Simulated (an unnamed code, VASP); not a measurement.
# WS2 in two plane-wave programs

Wanted: the spread between two codes on one cell, functional and k mesh. The cell is taken from a series of runs on this material, whose earlier steps may have relaxed, scaled, displaced or heated it; both programs get it as it stands.

Calculated with the unnamed code; plane waves, with VASP 6.6.1 beside it; PBEsol.

### 1. The starting structure

The cell holds 3 atoms: 1 W and 2 S. Cell: a = 3.146 Å, b = 3.075 Å, c = 30.000 Å, α = 90.0°, β = 90.0°, γ = 120.8°. Vacuum lies along c.

As a file:

```
W S
1.0
     3.14585    0.00000    0.00000
    -1.57292    2.64265    0.00000
     0.00000    0.00000   30.00000
W S
1 2
Cartesian
  0.0000 1.7546 10.0000
  1.5729 0.8844 11.5843
  1.5729 0.8844 8.4157
```

### 2. VASP: zone-centre phonons, PBEsol, pair 1

Second derivatives magnify differences that forces hide, and they need a tight electronic threshold.

Lines of VASP's logs that name or quote its potential files are left out.

INCAR

```
SYSTEM = WS2
PREC = Accurate
ENCUT = 600
EDIFF = 1E-08
NELM = 120
ISMEAR = 0
SIGMA = 0.01
LREAL = .FALSE.
ALGO = Normal
GGA = PS
NBANDS = 15
LASPH = .TRUE.
LORBIT = 11
LWAVE = .FALSE.
LCHARG = .FALSE.
ISIF = 2
LDIPOL = .TRUE.
IDIPOL = 3
DIPOL = 0.5 0.5 0.333
LVHAR = .TRUE.
IBRION = 8
GGA_COMPAT = .FALSE.
EFERMI = MIDGAP
NELMDL = -8
KPAR = 2
```

POSCAR

```
WS2
1.0
    3.1458467052      0.0000000000      0.0000000000
   -1.5729233526      2.6426516682      0.0000000000
    0.0000000000      0.0000000000     30.0000000000
W S
1 2
Direct
    0.3319844028      0.6639688057      0.3333333333
    0.6673411319      0.3346822639      0.3861432848
    0.6673411319      0.3346822639      0.2805233819
```

KPOINTS

```
Automatic mesh
0
Gamma
12 12 1
0 0 0
```

Potentials, in the order of the species: W and S (PBE family, release 64).

The run is started by

```
$ mpirun -np 2 vasp_std
```

Numbers of over 12 decimals in the logs are rounded to 6 here.

The log of the run:

```text
[banner, memory and clock lines left out]
running    2 mpi-ranks, on    1 nodes
 distrk:  each k-point on    1 cores,    2 groups
 distr:  one band on    1 cores,    1 groups

 POSCAR found type information on POSCAR W S
 POSCAR found :  2 types and       3 ions
|                                                                             |
|               ----> ADVICE to this user running VASP <----                  |
|                                                                             |
|     You enforced a specific xc type in the INCAR file but a different       |
|     [... a line on the potential file left out ...]
|     I HOPE YOU KNOW WHAT YOU ARE DOING!                                     |
|                                                                             |

 LDA part: xc-table for (Slater+PW92), standard interpolation
 POSCAR, INCAR and KPOINTS ok, starting setup
 FFT: planning ... GRIDC
 FFT: planning ... GRID_SOFT
 FFT: planning ... GRID
 WAVECAR not read
 entering main loop
       N       E                     dE             d eps       ncg     rms          rms(c)
DAV:   1     0.146497802919E+03    0.14650E+03   -0.61703E+03  1290   0.948E+02
DAV:   2    -0.830465193625E+01   -0.15480E+03   -0.14392E+03  2290   0.172E+02
DAV:   3    -0.262050982252E+02   -0.17900E+02   -0.17751E+02  1815   0.734E+01
DAV:   4    -0.265614350254E+02   -0.35634E+00   -0.35515E+00  1728   0.128E+01
DAV:   5    -0.265699976491E+02   -0.85626E-02   -0.85552E-02  1795   0.190E+00
DAV:   6    -0.265703952294E+02   -0.39758E-03   -0.39757E-03  1765   0.410E-01
DAV:   7    -0.265704084995E+02   -0.13270E-04   -0.13269E-04  1876   0.696E-02
DAV:   8    -0.265704090638E+02   -0.56428E-06   -0.56421E-06  1803   0.139E-02    0.301E+01
DAV:   9    -0.255030791712E+02    0.10673E+01   -0.26528E+00  1935   0.118E+01    0.134E+01
DAV:  10    -0.253497928414E+02    0.15329E+00   -0.10890E+00  1661   0.804E+00    0.585E+00
DAV:  11    -0.252764019215E+02    0.73391E-01   -0.16674E-01  1598   0.363E+00    0.102E+00
DAV:  12    -0.252752014146E+02    0.12005E-02   -0.31794E-02  1836   0.122E+00    0.598E-01
DAV:  13    -0.252728579615E+02    0.23435E-02   -0.96295E-03  1752   0.707E-01    0.184E-01
DAV:  14    -0.252728347717E+02    0.23190E-04   -0.74401E-04  1703   0.222E-01    0.417E-02
[...]
DAV:  24    -0.252732499848E+02   -0.35701E-05   -0.81866E-08  1676   0.690E-04    0.131E-04
DAV:  25    -0.252732521990E+02   -0.22142E-05   -0.52780E-08  1512   0.514E-04    0.154E-04
DAV:  26    -0.252732529687E+02   -0.76975E-06   -0.83494E-09  1546   0.270E-04    0.871E-05
DAV:  27    -0.252732531899E+02   -0.22115E-06   -0.58149E-10  1366   0.139E-04    0.796E-05
DAV:  28    -0.252732532317E+02   -0.41846E-07    0.55861E-10  1394   0.597E-05    0.330E-05
DAV:  29    -0.252732532524E+02   -0.20629E-07    0.64126E-10  1142   0.374E-05    0.912E-06
DAV:  30    -0.252732532633E+02   -0.10904E-07    0.66100E-10  1247   0.260E-05    0.125E-05
DAV:  31    -0.252732532644E+02   -0.11696E-08    0.73410E-10  1317   0.110E-05
   1 F= -.25273253E+02 E0= -.25273253E+02  d E =0.000000E+00
 Linear response reoptimize wavefunctions to high precision
DAV:   1    -0.252732532652E+02   -0.79990E-09    0.73387E-10  1100   0.776E-06
DAV:   2    -0.252732532652E+02    0.72760E-11    0.74047E-10  1331   0.329E-06
 Linear response DOF=           6
 Linear response progress:
  Degree of freedom:   1/  6
       N       E                     dE             d eps       ncg     rms          rms(c)
RMM:   1    -0.113281189796E+00   -0.11328E+00   -0.10227E-01  4260   0.180E+00
RMM:   2    -0.108396596286E+00    0.48846E-02   -0.34920E-03  3509   0.377E-01    0.189E-01
RMM:   3    -0.107791726197E+00    0.60487E-03   -0.35019E-04  3486   0.103E-01    0.113E-01
RMM:   4    -0.107584584457E+00    0.20714E-03   -0.41189E-04  3464   0.121E-01    0.151E-02
RMM:   5    -0.107619995075E+00   -0.35411E-04   -0.65023E-06  3835   0.172E-02    0.358E-03
RMM:   6    -0.107627354728E+00   -0.73597E-05   -0.23980E-07  3845   0.308E-03    0.615E-04
[...]
RMM:  10    -0.107624336122E+00   -0.36303E-07   -0.18056E-08  4036   0.604E-05    0.420E-06
RMM:  11    -0.107624351585E+00   -0.15463E-07   -0.14117E-08  4227   0.329E-05    0.216E-06
RMM:  12    -0.107624358047E+00   -0.64623E-08   -0.27202E-09  3983   0.277E-05    0.506E-07
 first order change of Fermi-energy   0.32927E-03
 force on displaced ion       1 direction 1 : -22.560  -0.012   0.000
 Linear response progress:
  Degree of freedom:   2/  6
       N       E                     dE             d eps       ncg     rms          rms(c)
RMM:   1    -0.114041307941E+00   -0.11404E+00   -0.10553E-01  2433   0.182E+00
RMM:   2    -0.109045695357E+00    0.49956E-02   -0.35637E-03  2048   0.376E-01    0.193E-01
RMM:   3    -0.108373510201E+00    0.67219E-03   -0.39932E-04  2015   0.109E-01    0.115E-01
RMM:   4    -0.108133335746E+00    0.24017E-03   -0.47000E-04  2048   0.127E-01    0.163E-02
RMM:   5    -0.108166779443E+00   -0.33444E-04   -0.71570E-06  2288   0.180E-02    0.583E-03
RMM:   6    -0.108175180212E+00   -0.84008E-05   -0.44776E-07  2260   0.413E-03    0.131E-03
RMM:   7    -0.108175944925E+00   -0.76471E-06   -0.29671E-08  2320   0.101E-03    0.526E-04
RMM:   8    -0.108174141515E+00    0.18034E-05   -0.24220E-08  2278   0.513E-04    0.869E-05
[...]
RMM:  11    -0.146414586618E+00   -0.63741E-05   -0.63853E-07  2332   0.125E-03    0.422E-04
RMM:  12    -0.146418439924E+00   -0.38533E-05   -0.35330E-07  2506   0.135E-03    0.309E-04
RMM:  13    -0.146419576032E+00   -0.11361E-05    0.16298E-07  2471   0.902E-04    0.189E-04
RMM:  14    -0.146418189602E+00    0.13864E-05    0.20743E-08  2563   0.621E-04    0.159E-04
[...]
RMM:  20    -0.146414554006E+00    0.72083E-07   -0.11471E-08  2409   0.460E-05    0.381E-06
RMM:  21    -0.146414541507E+00    0.12499E-07   -0.15135E-08  2397   0.362E-05    0.418E-06
RMM:  22    -0.146414556019E+00   -0.14512E-07   -0.21029E-08  2140   0.326E-05    0.747E-07
RMM:  23    -0.146414580067E+00   -0.24047E-07   -0.17866E-08  2306   0.328E-05    0.109E-06
RMM:  24    -0.146414596568E+00   -0.16501E-07   -0.17178E-08  1718   0.314E-05    0.368E-07
RMM:  25    -0.146414635291E+00   -0.38723E-07   -0.17208E-08  2116   0.319E-05    0.538E-07
RMM:  26    -0.146414646598E+00   -0.11307E-07   -0.18920E-08  1820   0.314E-05    0.321E-07
RMM:  27    -0.146414651254E+00   -0.46562E-08   -0.18178E-08  1737   0.313E-05    0.226E-07
 first order change of Fermi-energy   0.22770E+00
 force on displaced ion       1 direction 3 :  -0.000   0.001 -31.179
 Linear response progress:
  Degree of freedom:   4/  6
       N       E                     dE             d eps       ncg     rms          rms(c)
RMM:   1    -0.926234305648E-01   -0.92623E-01    0.37568E-03  5305   0.207E+00
RMM:   2    -0.913486994731E-01    0.12747E-02   -0.22182E-03  3630   0.381E-01    0.129E-01
RMM:   3    -0.915541196662E-01   -0.20542E-03   -0.11722E-04  3678   0.688E-02    0.749E-02
RMM:   4    -0.918418025442E-01   -0.28768E-03   -0.76458E-05  3792   0.468E-02    0.137E-02
RMM:   5    -0.917829551949E-01    0.58847E-04   -0.37445E-06  3989   0.112E-02    0.511E-03
RMM:   6    -0.917605658246E-01    0.22389E-04   -0.38074E-07  4011   0.337E-03    0.240E-03
RMM:   7    -0.917700905031E-01   -0.95247E-05   -0.32069E-08  3945   0.138E-03    0.576E-04
RMM:   8    -0.917690742940E-01    0.10162E-05    0.19482E-07  4164   0.363E-04    0.153E-04
RMM:   9    -0.917685864906E-01    0.48780E-06    0.23946E-08  4170   0.142E-04    0.890E-05
RMM:  10    -0.917684563641E-01    0.13013E-06   -0.18341E-08  4215   0.939E-05    0.184E-05
RMM:  11    -0.917684871314E-01   -0.30767E-07    0.65573E-09  4365   0.772E-05    0.321E-06
RMM:  12    -0.917684896285E-01   -0.24971E-08   -0.26275E-08  4269   0.725E-05    0.919E-07
 first order change of Fermi-energy  -0.22582E-03
 force on displaced ion       2 direction 1 : -10.882  -0.001  -0.001
 Linear response progress:
  Degree of freedom:   5/  6
       N       E                     dE             d eps       ncg     rms          rms(c)
RMM:   1    -0.916849773669E-01   -0.91685E-01   -0.13150E-03  3049   0.206E+00
RMM:   2    -0.901758895557E-01    0.15091E-02   -0.22381E-03  2108   0.379E-01    0.127E-01
RMM:   3    -0.903730014561E-01   -0.19711E-03   -0.10943E-04  2122   0.674E-02    0.744E-02
[... 3 lines left out ...]
RMM:   7    -0.905745785999E-01   -0.21155E-06    0.11509E-08  2376   0.964E-04    0.146E-03
RMM:   8    -0.905837825953E-01   -0.92040E-05   -0.44081E-08  2186   0.116E-03    0.367E-04
RMM:   9    -0.905831201265E-01    0.66247E-06   -0.25423E-08  2436   0.296E-04    0.161E-04
RMM:  10    -0.905827598932E-01    0.36023E-06   -0.61590E-08  2423   0.101E-04    0.836E-05
RMM:  11    -0.905825309825E-01    0.22891E-06    0.17187E-08  2401   0.913E-05    0.146E-05
RMM:  12    -0.905825587901E-01   -0.27808E-07   -0.61593E-09  2550   0.673E-05    0.837E-06
RMM:  13    -0.905825281801E-01    0.30610E-07    0.90062E-08  2369   0.652E-05    0.222E-06
RMM:  14    -0.905825247451E-01    0.34350E-08    0.89383E-08  2240   0.616E-05    0.129E-06
 first order change of Fermi-energy  -0.16220E+00
 force on displaced ion       2 direction 2 :  -0.000 -11.282  -0.510
 Linear response progress:
  Degree of freedom:   6/  6
       N       E                     dE             d eps       ncg     rms          rms(c)
RMM:   1    -0.213353106400E+00   -0.21335E+00   -0.24063E-01  3711   0.258E+00
RMM:   2    -0.157114667113E+00    0.56238E-01   -0.21372E-02  2208   0.875E-01    0.423E-01
RMM:   3    -0.151789643269E+00    0.53250E-02   -0.15525E-02  2336   0.472E-01    0.318E-01
RMM:   4    -0.150775011523E+00    0.10146E-02   -0.13107E-03  2130   0.179E-01    0.185E-01
RMM:   5    -0.151031325412E+00   -0.25631E-03   -0.24782E-04  2212   0.804E-02    0.436E-02
RMM:   6    -0.151227675771E+00   -0.19635E-03   -0.12777E-05  2267   0.190E-02    0.129E-02
RMM:   7    -0.151323206144E+00   -0.95530E-04   -0.28470E-06  2204   0.881E-03    0.397E-03
RMM:   8    -0.151369064943E+00   -0.45859E-04   -0.70793E-07  2265   0.352E-03    0.263E-03
RMM:   9    -0.151428778719E+00   -0.59714E-04   -0.16276E-06  2247   0.462E-03    0.166E-03
RMM:  10    -0.151491831166E+00   -0.63052E-04   -0.16191E-06  2383   0.408E-03    0.969E-04
RMM:  11    -0.151516827875E+00   -0.24997E-04   -0.24865E-07  2472   0.242E-03    0.326E-04
RMM:  12    -0.151524055280E+00   -0.72274E-05    0.38937E-08  2465   0.142E-03    0.190E-04
RMM:  13    -0.151528491290E+00   -0.44360E-05   -0.15816E-06  2485   0.118E-03    0.155E-04
RMM:  14    -0.151526017972E+00    0.24733E-05    0.36457E-07  2542   0.628E-04    0.679E-05
[...]
RMM:  19    -0.151521642562E+00    0.12058E-06   -0.23702E-07  2403   0.737E-05    0.362E-06
RMM:  20    -0.151521635739E+00    0.68230E-08   -0.18296E-07  2264   0.629E-05    0.134E-06
RMM:  21    -0.151521688686E+00   -0.52946E-07   -0.15494E-07  2223   0.608E-05    0.142E-06
RMM:  22    -0.151521762146E+00   -0.73461E-07   -0.15089E-07  2250   0.599E-05    0.848E-07
RMM:  23    -0.151521826815E+00   -0.64669E-07   -0.15739E-07  2085   0.583E-05    0.759E-07
RMM:  24    -0.151521884940E+00   -0.58125E-07   -0.15562E-07  2134   0.582E-05    0.235E-07
RMM:  25    -0.151521906459E+00   -0.21519E-07   -0.15789E-07  2084   0.580E-05    0.129E-07
RMM:  26    -0.151521911467E+00   -0.50077E-08   -0.15208E-07  1850   0.575E-05    0.686E-08
 first order change of Fermi-energy  -0.12706E+00
 force on displaced ion       2 direction 3 :   0.000  -0.516 -21.190
 Linear response finished
```

Parts of OUTCAR (step 2):

```text
ion  position               nearest neighbor table
   1  0.332  0.664  0.333-   3 2.38   2 2.38   3 2.40   3 2.40   2 2.40   2 2.40
   2  0.667  0.335  0.386-   1 2.38   1 2.40   1 2.40
   3  0.667  0.335  0.281-   1 2.38   1 2.40   1 2.40

  LATTYP: Found a base centered orthorhombic cell.
 ALAT       =     3.1458467052
 B/A-ratio  =     1.6800892833
 C/A-ratio  =     9.5363833051

 Subroutine GETGRP returns: Found  4 space group operations
 (whereof  2 operations were pure point group operations)

The static configuration has the point symmetry C_1h.
 The point group associated with its full space group is C_2v.

 Found     43 irreducible k-points:

   k-points           NKPTS =     43   k-points in BZ     NKDIM =     43   number of bands    NBANDS=     15

   dimension x,y,z NGX =    28 NGY =   28 NGZ =  240
   dimension x,y,z NGXF=    56 NGYF=   56 NGZF=  480

   ENCUT  =  600.0 eV  44.10 Ry    6.64 a.u.   6.28  6.14 59.92*2*pi/ulx,y,z

   NELECT =      18.0000    total number of electrons

 k-points in reciprocal lattice and weights: Automatic mesh
   0.00000000  0.00000000  0.00000000       0.007
   0.08333333  0.00000000  0.00000000       0.028
   0.16666667  0.00000000  0.00000000       0.028
   0.25000000  0.00000000  0.00000000       0.028
   0.33333333  0.00000000  0.00000000       0.028
   0.41666667  0.00000000  0.00000000       0.028
   0.50000000  0.00000000  0.00000000       0.014
   0.00000000  0.08333333  0.00000000       0.014
   0.08333333  0.08333333  0.00000000       0.028
[...]
0.16666667  0.41666667  0.00000000       0.014
   0.00000000  0.50000000  0.00000000       0.007

 dipolmoment           0.000000      0.000000      0.000000 electrons x Angstroem

 average (electrostatic) potential at core
       1 -48.4369       2 -94.6796       3 -94.6796

  Total        0.4118349      2.5356362     -0.0472827      0.0000000      0.0000000      0.0000000
  in kB        2.6456657     16.2891639     -0.3037485      0.0000000      0.0000000      0.0000000
  external PRESSURE =       6.2103604 kB  Pullay stress =       0.0000000 kB

  energy-cutoff  :      600.00
  volume of cell :      249.40
      direct lattice vectors                 reciprocal lattice vectors
     3.145846705  0.000000000  0.000000000     0.317879444  0.189203899  0.000000000
    -1.572923353  2.642651668  0.000000000     0.000000000  0.378407799  0.000000000
     0.000000000  0.000000000 30.000000000     0.000000000  0.000000000  0.033333333

 POSITION                                       TOTAL-FORCE (eV/Angst)
 -----------------------------------------------------------------------------------
     -0.00000      1.75464     10.00000         0.000000     -0.003926      0.000000
      1.57292      0.88445     11.58430         0.000000      0.001963     -0.012431
      1.57292      0.88445      8.41570         0.000000      0.001963      0.012431
 -----------------------------------------------------------------------------------
    total drift:                                0.000000     -0.000163     -0.000002

 Eigenvectors and eigenvalues of the dynamical matrix
 ----------------------------------------------------

   1 f  =   14.281302 THz    89.732065 2PiTHz  476.372946 cm-1    59.062691 meV
             X         Y         Z           dx          dy          dz
     -0.000000  1.754638 10.000000    -0.000000   -0.000000   -0.454048
      1.572923  0.884449 11.584299     0.000000    0.028894    0.629353
      1.572923  0.884449  8.415701     0.000000   -0.028894    0.629353

   2 f  =   12.723606 THz    79.944777 2PiTHz  424.413828 cm-1    52.620585 meV
             X         Y         Z           dx          dy          dz
     -0.000000  1.754638 10.000000    -0.000000   -0.049991    0.000000
      1.572923  0.884449 11.584299     0.000000    0.060008    0.703669
      1.572923  0.884449  8.415701     0.000000    0.060008   -0.703669

   3 f  =   10.970371 THz    68.928877 2PiTHz  365.932204 cm-1    45.369791 meV
             X         Y         Z           dx          dy          dz
     -0.000000  1.754638 10.000000    -0.000000   -0.506106   -0.000000
      1.572923  0.884449 11.584299     0.000000    0.605870   -0.069646
      1.572923  0.884449  8.415701     0.000000    0.605870    0.069646

   4 f  =   10.768559 THz    67.660853 2PiTHz  359.200473 cm-1    44.535163 meV
             X         Y         Z           dx          dy          dz
     -0.000000  1.754638 10.000000     0.508541   -0.000000   -0.000000
      1.572923  0.884449 11.584299    -0.608846    0.000000   -0.000000
      1.572923  0.884449  8.415701    -0.608846    0.000000    0.000000

   5 f  =    9.069589 THz    56.985909 2PiTHz  302.528927 cm-1    37.508790 meV
             X         Y         Z           dx          dy          dz
     -0.000000  1.754638 10.000000     0.000000    0.000000   -0.015599
      1.572923  0.884449 11.584299    -0.000000   -0.706512    0.026810
      1.572923  0.884449  8.415701     0.000000    0.706512    0.026810

   6 f  =    8.939264 THz    56.167053 2PiTHz  298.181754 cm-1    36.969809 meV
             X         Y         Z           dx          dy          dz
     -0.000000  1.754638 10.000000    -0.000000    0.000000    0.000000
      1.572923  0.884449 11.584299    -0.707107    0.000000    0.000000
      1.572923  0.884449  8.415701     0.707107   -0.000000   -0.000000

   7 f/i=    0.000019 THz     0.000116 2PiTHz    0.000618 cm-1     0.000077 meV
             X         Y         Z           dx          dy          dz
     -0.000000  1.754638 10.000000     0.861038   -0.000000    0.000000
      1.572923  0.884449 11.584299     0.359593   -0.000000    0.000000
      1.572923  0.884449  8.415701     0.359593   -0.000000   -0.000000

   8 f/i=    0.001514 THz     0.009513 2PiTHz    0.050505 cm-1     0.006262 meV
             X         Y         Z           dx          dy          dz
     -0.000000  1.754638 10.000000     0.000000    0.861021   -0.000000
      1.572923  0.884449 11.584299     0.000000    0.359612   -0.000083
      1.572923  0.884449  8.415701     0.000000    0.359612    0.000083

   9 f/i=    0.884036 THz     5.554562 2PiTHz   29.488268 cm-1     3.656078 meV
             X         Y         Z           dx          dy          dz
     -0.000000  1.754638 10.000000    -0.000000    0.000000    0.890841
      1.572923  0.884449 11.584299    -0.000000    0.002356    0.321241
      1.572923  0.884449  8.415701    -0.000000   -0.002356    0.321241

 ELASTIC MODULI CONTR FROM IONIC RELAXATION (kBar)
 Direction    XX          YY          ZZ          XY          YZ          ZX
 --------------------------------------------------------------------------------
 XX        -117.1917    -78.3317   -260.1435     -0.0000     -0.0000      0.0000
 YY         -78.3317   -111.4311   -248.9274     -0.0000      0.0000     -0.0000
 ZZ        -260.1435   -248.9274   -672.8058     -0.0000      0.0000      0.0000
 XY          -0.0000     -0.0000     -0.0000     -6.9904     -0.0000      0.0000
 YZ          -0.0000      0.0000      0.0000     -0.0000   -357.9413      0.0000
 ZX           0.0000     -0.0000      0.0000      0.0000      0.0000   -311.6546
 --------------------------------------------------------------------------------

 vacuum level on the upper side and lower side of the slab         2.412         2.412
```

This run has no spin polarisation, so a moment on W, if there is one, isn't seen. The gap is read on the k-mesh alone, so it is an upper bound where the band edges lie off the mesh. Energies printed during the response cycles are not total energies of the cell. The PAW data sets were made with PBE, which is usual practice but a small mismatch for other functionals. The data set W keeps the semicore shell frozen, which is cheaper and a little less accurate.

### Going back: the dipole correction in a response run

The input of VASP's phonon run in step 2 combines linear response (IBRION = 8) with the dipole correction (LDIPOL). VASP doesn't warn of that, but in this version the combination can spoil the modes that move atoms along the normal. The modes show it: a free slab can be moved in any direction at no cost, so three of them must be zero, yet only two lie within 10 cm⁻¹ of zero.

The rerun leaves the dipole correction out. Changes to INCAR:

```diff
-LDIPOL = .TRUE.
-IDIPOL = 3
-DIPOL = 0.5 0.5 0.333
-LVHAR = .TRUE.
-KPAR = 2
+KPAR = 8
```

KPAR shares the k points among the ranks. The runs side by side:

| run | LDIPOL |
| --- | --- |
| first run | on |
| rerun | off |
| finite displacements | on |

The modes in cm⁻¹, with imaginary ones negative and each column sorted, so that a row need not be the same vibration throughout:

| no. | first run | rerun | finite displacements |
| --- | --- | --- | --- |
| 1 | -29.5 | 0.0 | 0.0 |
| 2 | -0.1 | 0.0 | 0.0 |
| 3 | 0.0 | 0.0 | 0.0 |
| 4 | 298.2 | 298.2 | 298.2 |
| 5 | 302.5 | 302.4 | 302.4 |
| 6 | 359.2 | 359.2 | 359.2 |
| 7 | 365.9 | 365.9 | 365.9 |
| 8 | 424.4 | 423.8 | 423.8 |
| 9 | 476.4 | 447.2 | 447.1 |

Finite displacements (IBRION = 6) are an independent check, and do work with the dipole correction. Row by row, the rerun and that check differ by at most 0.1 cm⁻¹. The first run was on 2 MPI ranks of AMD EPYC 9R45 (Zen 5), shared host. The new runs used another build of VASP 6.6.1, on 8 MPI ranks of AMD EPYC (Zen 3) in a virtual machine, shared host.

Row by row, the first run and the rerun differ most at no. 1 (-29.5 against 0.0 cm⁻¹) and no. 9 (476.4 against 447.2 cm⁻¹). These values supersede the first ones. Other numbers and conclusions above still rest on the first settings, and may be off too.

(Part 1 of 3 ends here.)

[Lines on the potential files, build, host, timing and source positions are cut from VASP's logs without a mark.]

[Logs are printed without paths, hosts, clocks, repeated set-up lines and the standing remarks that a program may print on its own settings, such as how far it seeks lower states.]

[Hosts, paths, dates, database ids (printed as entryN), source tags and the programs' standing remarks are cut or masked in the printed files.]

[VASP runs that did not converge can be left out without a line of their own.]
